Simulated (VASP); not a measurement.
# GaN (F-43m) in VASP: a series of runs

Runs on GaN. Level: r2SCAN. Tasks: dielectric tensor.

Program: VASP 6.6.1. These are calculated values, not measurements. Logs are shortened: lines on timing, memory, paths and dates and some standing lists are left out, and cuts for length are marked.

### 1 The cell of the first run

It takes space group F-43m (No. 216, cubic). The conventional cell has a = 4.633 Å, b = 4.633 Å, c = 4.633 Å, α = 90.00°, β = 90.00°, γ = 90.00°. Ga (site symmetry -43m) has 4 N at 2.01 Å within 2.7 Å. Within 2.7 Å of N (site symmetry -43m) lie 4 Ga at 2.01 Å.

### 2 Dielectric tensor, r2SCAN (strain +3.0%)

Input file INCAR:

```
PREC = Accurate
ENCUT = 520
EDIFF = 1E-8
ISMEAR = 0
SIGMA = 0.01
LREAL = False
LASPH = True
NELM = 100
ALGO = Normal
ISIF = 2
LWAVE = False
LCHARG = False
METAGGA = R2SCAN
LMIXTAU = True
LCALCEPS = True
```

Input file KPOINTS:

```
regular mesh
0
Gamma
  8 8 8
```

Input file POSCAR:

```
GaN
1.0
    0.0000000000      2.3164211173      2.3164211173
    2.3164211173      0.0000000000      2.3164211173
    2.3164211173      2.3164211173      0.0000000000
Ga N
1 1
Direct
    0.0000000000      0.0000000000      0.0000000000
    0.2500000000      0.2500000000      0.2500000000
```

Potentials or basis: VASP PAW PBE potentials, release 64 (Ga_d, N).

Command:

```console
$ cat potpaw_PBE.64/Ga_d/POTCAR potpaw_PBE.64/N/POTCAR > POTCAR
$ mpirun -np 1 vasp_std > vasp.out
```

OUTCAR:

```text
PREC = Accurate
   ENCUT = 520
   EDIFF = 1E-8
   ISMEAR = 0
   LREAL = False
   LASPH = True
   NELM = 100
   ISIF = 2
   METAGGA = R2SCAN

 ion  position               nearest neighbor table
   1  0.000  0.000  0.000-   2 2.01   2 2.01   2 2.01   2 2.01
   2  0.250  0.250  0.250-   1 2.01   1 2.01   1 2.01   1 2.01

  LATTYP: Found a face centered cubic cell.
 ALAT       =     4.6328422346

  Lattice vectors:

 A1 = (   0.0000000000,   2.3164211173,   2.3164211173)
 A2 = (   2.3164211173,   0.0000000000,   2.3164211173)
 A3 = (   2.3164211173,   2.3164211173,   0.0000000000)

Analysis of symmetry for initial positions (statically):
=====================================================================
 Subroutine PRICEL returns:
 Original cell was already a primitive cell.

 Routine SETGRP: Setting up the symmetry group for a
 face centered cubic supercell.

 Subroutine GETGRP returns: Found 24 space group operations
 (whereof 24 operations were pure point group operations)
 out of a pool of 48 trial point group operations.

The static configuration has the point symmetry T_d .

Analysis of symmetry for dynamics (positions and initial velocities):
=====================================================================
 Subroutine PRICEL returns:
 Original cell was already a primitive cell.

 Routine SETGRP: Setting up the symmetry group for a
 face centered cubic supercell.

 Subroutine GETGRP returns: Found 24 space group operations
 (whereof 24 operations were pure point group operations)
 out of a pool of 48 trial point group operations.

The dynamic configuration has the point symmetry T_d .

 Subroutine INISYM returns: Found 24 space group operations
 (whereof 24 operations are pure point group operations),
 and found     1 'primitive' translations

----------------------------------------------------------------------------------------

                                     Primitive cell

  volume of cell :      24.8589

  direct lattice vectors                    reciprocal lattice vectors
     0.000000000  2.316421117  2.316421117    -0.215850217  0.215850217  0.215850217
     2.316421117  0.000000000  2.316421117     0.215850217 -0.215850217  0.215850217
     2.316421117  2.316421117  0.000000000     0.215850217  0.215850217 -0.215850217

  length of vectors
     3.275914160  3.275914160  3.275914160     0.373863542  0.373863542  0.373863542

  position of ions in fractional coordinates (direct lattice)
     0.000000000  0.000000000  0.000000000
     0.250000000  0.250000000  0.250000000

  ion indices of the primitive-cell ions
   primitive index   ion index
                 1           1
                 2           2

----------------------------------------------------------------------------------------

 KPOINTS: regular mesh

Automatic generation of k-mesh.
 Grid dimensions read from file:
 generate k-points for:    8    8    8

 Generating k-lattice:

  Cartesian coordinates                     Fractional coordinates (reciprocal lattice)
    -0.026981277  0.026981277  0.026981277     0.125000000  0.000000000  0.000000000
     0.026981277 -0.026981277  0.026981277     0.000000000  0.125000000  0.000000000
     0.026981277  0.026981277 -0.026981277     0.000000000  0.000000000  0.125000000

  Length of vectors
     0.046732943  0.046732943  0.046732943

  Shift w.r.t. Gamma in fractional coordinates (k-lattice)
     0.000000000  0.000000000  0.000000000

 Subroutine IBZKPT returns following result:
 ===========================================

 Found     29 irreducible k-points:

 Following reciprocal coordinates:
            Coordinates               Weight
  0.000000  0.000000  0.000000      1.000000
  0.125000  0.000000  0.000000      8.000000
  0.250000  0.000000  0.000000      8.000000
  0.375000  0.000000  0.000000      8.000000
  0.500000  0.000000  0.000000      4.000000
  0.125000  0.125000  0.000000      6.000000
[... 16 lines left out ...]
  0.500000  0.250000  0.125000     48.000000
 -0.375000  0.250000  0.125000     24.000000
 [... further k-points ...]
   k-points           NKPTS =     29   k-points in BZ     NKDIM =     29   number of bands    NBANDS=     13
   number of dos      NEDOS =    301   number of ions     NIONS =      2
   total plane-waves  NPLWV =  13824
   dimension x,y,z NGX =    24 NGY =   24 NGZ =   24
   dimension x,y,z NGXF=    48 NGYF=   48 NGZF=   48
   ions per type =               1   1
   NGX,Y,Z   is equivalent  to a cutoff of  12.18, 12.18, 12.18 a.u.
   NGXF,Y,Z  is equivalent  to a cutoff of  24.36, 24.36, 24.36 a.u.
 SYSTEM =  unknown system
   PREC   = accura    normal or accurate (medium, high low for compatibility)
   ISTART =      0    job   : 0-new  1-cont  2-samecut
   ICHARG =      2    charge: 1-file 2-atom 10-const
   ISPIN  =      1    spin polarized calculation?
   LNONCOLLINEAR =      F non collinear calculations
   LSORBIT =      F    spin-orbit coupling
   LASPH  =      T    aspherical Exc in radial PAW
   ENCUT  =  520.0 eV  38.22 Ry    6.18 a.u.   6.09  6.09  6.09*2*pi/ulx,y,z
   NELM   =    100;   NELMIN=  2; NELMDL= -5     # of ELM steps
   EDIFF  = 0.1E-07   stopping-criterion for ELM
   LREAL  =      F    real-space projection
   EDIFFG = 0.1E-06   stopping-criterion for IOM
   NSW    =      0    number of steps for IOM
   IBRION =     -1    ionic relax: 0-MD 1-quasi-New 2-CG
   NFREE  =      0    steps in history (QN), initial steepest desc. (CG)
   ISIF   =      2    stress and relaxation
   ISYM   =      2    0-nonsym 1-usesym 2-fastsym
   POTIM  = 0.5000    time-step for ionic-motion
   TEBEG  =    0.0;   TEEND  =   0.0 temperature during run
   PSTRESS=    0.0 pullay stress
   NELECT =      18.0000    total number of electrons
   NUPDOWN=      -1.0000    fix difference up-down
   EMIN   =  10.00;   EMAX   =-10.00  energy-range for DOS
   EFERMI =   0.00;   METHOD = LEGACY
   ISMEAR =     0;   SIGMA  =   0.01  broadening in eV -4-tet -1-fermi 0-gaus
   EFERMI_NEDOS =   21; number of points for ismear=-14 and -15
   IALGO  =     38    algorithm
   IMIX   =      4    mixing-type and parameters
     AMIX     =   0.40;   BMIX     =  1.00
     AMIX_MAG =   1.60;   BMIX_MAG =  1.00
  volume/ion in A,a.u.               =      12.43        83.88
  Fermi-wavevector in a.u.,A,eV,Ry     =   1.470070  2.778030 29.403648  2.161107
  Thomas-Fermi vector in A             =   2.585372
   LORBIT       =      0    0 simple, 1 ext, 2 COOP (PROOUT), +10 PAW based schemes
   METAGGA = R2SCAN    functional components
   LHFCALC =     F    Hartree Fock is set to
   AEXX    =    0.0000 exact exchange contribution
   IVDW    =     0    specifies the selected vdW correction
   LEPSILON=     F    determine dielectric tensor
   LRPA    =     F    only Hartree local field effects (RPA)
   LRPA       =     F
 non-spin polarized calculation
 Gauss-broadening in eV      SIGMA  =   0.01
  energy-cutoff  :      520.00
  volume of cell :       24.86
 maximum number of plane-waves:       692
   NGX = 13   NGY = 13   NGZ = 13

 number of electron      18.0000002 magnetization

 Free energy of the ion-electron system (eV)
  ---------------------------------------------------
  ext. energy  EPLUGINS =         0.00000000
  ---------------------------------------------------
  free energy    TOTEN  =       -21.80779552 eV

  energy without entropy =      -21.80779552  energy(sigma->0) =      -21.80779552

 E-fermi :   4.2124     XC(G=0): -12.1561

 val. band max:        4.1601994990   @ k =   0.0000   0.0000   0.0000
 cond. band min:   10000.0000000000   @ k =   0.0000   0.0000   0.0000
 fundamental gap:   9995.8398005010
 Fermi energy:         4.2123819304

 k-point     1 :       0.0000    0.0000    0.0000
  band No.  band energies     occupation
      1     -11.8959      2.00000
      2      -9.6404      2.00000
      3      -9.6399      2.00000
      4      -9.6395      2.00000
      5      -9.3687      2.00000
      6      -9.3687      2.00000
      7       4.1599      2.00000
      8       4.1600      2.00000
      9       4.1602      2.00000
     10   10000.0000      0.00000
     11   10000.0000      0.00000
     12   10000.0000      0.00000
     13   10000.0000      0.00000

 k-point     2 :       0.1250    0.0000    0.0000
  band No.  band energies     occupation
      1     -11.7565      2.00000
      2      -9.6232      2.00000
      3      -9.6227      2.00000
      4      -9.5661      2.00000
      5      -9.3697      2.00000
      6      -9.3697      2.00000
      7       2.6145      2.00000
      8       4.0104      2.00000
      9       4.0105      2.00000
     10   10000.0000      0.00000
     11   10000.0000      0.00000
     12   10000.0000      0.00000
     13   10000.0000      0.00000

 k-point     3 :       0.2500    0.0000    0.0000
  band No.  band energies     occupation
      1     -11.4550      2.00000
      2      -9.5894      2.00000
      3      -9.5890      2.00000
      4      -9.3648      2.00000
      5      -9.3645      2.00000
      6      -9.2581      2.00000
      7       0.3829      2.00000
      8       3.6783      2.00000
      9       3.6784      2.00000
     10   10000.0000      0.00000
     11   10000.0000      0.00000
     12   10000.0000      0.00000
     13   10000.0000      0.00000
[... 305 lines left out ...]
 k-point    23 :       0.5000    0.2500    0.1250
  band No.  band energies     occupation
      1     -11.1335      2.00000
      2      -9.5432      2.00000
      3      -9.5093      2.00000
      4      -9.4038      2.00000
      5      -9.3404      2.00000
      6      -8.3321      2.00000
      7      -1.2641      2.00000
      8       1.5076      2.00000
      9       2.7544      2.00000
     10   10000.0000      0.00000
     11   10000.0000      0.00000
     12   10000.0000      0.00000
     13   10000.0000      0.00000

 k-point    24 :      -0.3750    0.2500    0.1250
  band No.  band energies     occupation
      1     -11.0915      2.00000
      2      -9.5457      2.00000
      3      -9.4997      2.00000
      4      -9.3836      2.00000
      5      -9.3432      2.00000
      6      -7.9760      2.00000
      7      -1.9048      2.00000
      8       1.3329      2.00000
      9       2.5299      2.00000
     10   10000.0000      0.00000
     11   10000.0000      0.00000
     12   10000.0000      0.00000
     13   10000.0000      0.00000

 [... further k-points ...]

------------------------ aborting loop because EDIFF is reached ----------------------------------------

            Ionic dipole moment: p[ion]=(     5.79105     5.79105     5.79105 ) |e| Angst

 Total electronic dipole moment: p[elc]=(     0.00163     0.00163     0.00836 ) |e| Angst

 MACROSCOPIC STATIC DIELECTRIC TENSOR (including local field effects)
 ------------------------------------------------------
           5.900254    -0.000000    -0.000000
           0.000000     5.900254    -0.000000
           0.000000     0.000000     5.900254
 ------------------------------------------------------

 PIEZOELECTRIC TENSOR (including local field effects) (e Angst)
          XX          YY          ZZ          XY          YZ          ZX
  --------------------------------------------------------------------------------
  x    -0.00000     0.00000     0.00000     0.00000    -1.59004    -0.00000
  y    -0.00000     0.00000    -0.00000     0.00000     0.00000    -1.59004
  z     0.00000     0.00000    -0.00000    -1.59004     0.00000     0.00000

 PIEZOELECTRIC TENSOR (including local field effects) (C/m^2)
          XX          YY          ZZ          XY          YZ          ZX
  --------------------------------------------------------------------------------
  x    -0.00000     0.00000     0.00000     0.00000    -1.02479    -0.00000
  y    -0.00000     0.00000    -0.00000     0.00000     0.00000    -1.02479
  z     0.00000     0.00000    -0.00000    -1.02479     0.00000     0.00000

 BORN EFFECTIVE CHARGES (including local field effects) (in |e|, cummulative output)
 ---------------------------------------------------------------------------------
 ion    1
    1     2.71565     0.00000     0.00000
    2     0.00000     2.71565     0.00000
    3     0.00000     0.00000     2.71565
 ion    2
    1    -2.71565    -0.00000    -0.00000
    2     0.00000    -2.71565     0.00000
    3    -0.00000     0.00000    -2.71565

  FORCE on cell =-STRESS in cart. coord.  units (eV):
  Direction    XX          YY          ZZ          XY          YZ          ZX
  --------------------------------------------------------------------------------------
  -------------------------------------------------------------------------------------
  Total       -2.0985780     -2.0985780     -2.0985780     -0.0000000      0.0000000     -0.0000000
  in kB     -135.2549430   -135.2549430   -135.2549430     -0.0000000      0.0000000     -0.0000000
  external PRESSURE =    -135.2549430 kB  Pullay stress =       0.0000000 kB

 VOLUME and BASIS-vectors are now :
 -----------------------------------------------------------------------------
  energy-cutoff  :      520.00
  volume of cell :       24.86
      direct lattice vectors                 reciprocal lattice vectors
     0.000000000  2.316421117  2.316421117    -0.215850217  0.215850217  0.215850217
     2.316421117  0.000000000  2.316421117     0.215850217 -0.215850217  0.215850217
     2.316421117  2.316421117  0.000000000     0.215850217  0.215850217 -0.215850217

 POSITION                                       TOTAL-FORCE (eV/Angst)
 -----------------------------------------------------------------------------------
      0.00000      0.00000      0.00000         0.000000      0.000000      0.000000
      1.15821      1.15821      1.15821        -0.000000     -0.000000     -0.000000
 -----------------------------------------------------------------------------------
    total drift:                                0.000014      0.000014      0.000015

  FREE ENERGIE OF THE ION-ELECTRON SYSTEM (eV)
  ---------------------------------------------------
  free  energy   TOTEN  =       -21.8077955168 eV

  energy  without entropy=      -21.8077955168  energy(sigma->0) =      -21.80779552
```

Wall time 14 min (1 thread of Intel Xeon 6975P-C (Granite Rapids), shared host); peak memory 0.31 GiB.

Results:

```
Band gap on the k mesh                  : 1.57 eV
Electronic dielectric tensor (diagonal) : 5.90
Born charges (mean of the diagonal)     : Ga +2.72; N -2.72 e
```

Levels at points of the mesh, in eV from the valence-band top:
| k point | band 7 | band 8 | band 9 | band 10 | band 11 | band 12 |
| --- | --- | --- | --- | --- | --- | --- |
| (0.00, 0.00, 0.00) | 0.00 | 0.00 | 0.00 | 1.57 | 10.46 | 10.46 |
| (0.50, 0.00, 0.00) | -6.63 | -0.90 | -0.90 | 4.58 | 8.99 | 10.55 |
| (0.50, 0.50, 0.00) | -5.88 | -2.50 | -2.50 | 3.73 | 6.72 | 11.97 |

Electronic dielectric tensor:
```
5.90 0.00 0.00
0.00 5.90 0.00
0.00 0.00 5.90
```

Born effective charge tensors (e):
atom 1, Ga
```
2.72 0.00 0.00
0.00 2.72 0.00
0.00 0.00 2.72
```
atom 2, N
```
-2.72  0.00  0.00
 0.00 -2.72  0.00
 0.00  0.00 -2.72
```

Dipole moments of the cell (e·Å, modulo the quantum; the electronic one includes what the last applied field induces): ionic 5.791, 5.791, 5.791; electronic 0.002, 0.002, 0.008

Caveat: the cell differs from its parent crystal (strain +3.0%); the structure was generated, so it needn't be the stable form of GaN; the PAW data sets were made with another functional, which shifts forces and pressure a little.

[end of part 1 of 2]

Where the log of VASP gives a gap of about 10000 eV, its empty bands hold a placeholder energy. The results here don't use that gap.

A closer look at the VASP input:

The output of one of the VASP runs behind these results (GaN, r2SCAN, 8×8×8 mesh) holds a warning:

```
One or more components of EFIELD_PEAD are too large for comfort. In
all probability, you are too near to the onset of Zener tunneling.
Possible SOLUTIONS:
) Choose a smaller electric field.
) Use a less dense grid of k-points.
```

The finite field is too strong for this gap and k mesh. Near the onset of Zener tunnelling the polarised state is no longer stable, and the response needn't be linear. A weaker field also needs a tight EDIFF, as the signal shrinks with it.

So the calculation was run again with this line in the INCAR, all else as before:

```
EFIELD_PEAD = 0.002 0.002 0.002
```

The warning no longer appears.

|  | first run | second run |
| --- | --- | --- |
| electronic dielectric constant, mean of the diagonal | 5.90 | 5.79 |
| largest Born charge in size, mean of the diagonal (e) | 2.72 | 2.74 |

With the change the dielectric constant falls by 0.11 (1.9 %) and the largest Born charge rises by 0.02 e. The weaker field's signal is nearer the noise of the electronic convergence, so the difference is a guide to the uncertainty rather than a correction.

Both runs used VASP 6.6.1, the later one in a build with local bug fixes that don't change this comparison. The second took 11 min on one core of an Intel Xeon 6975P-C, on a shared host.
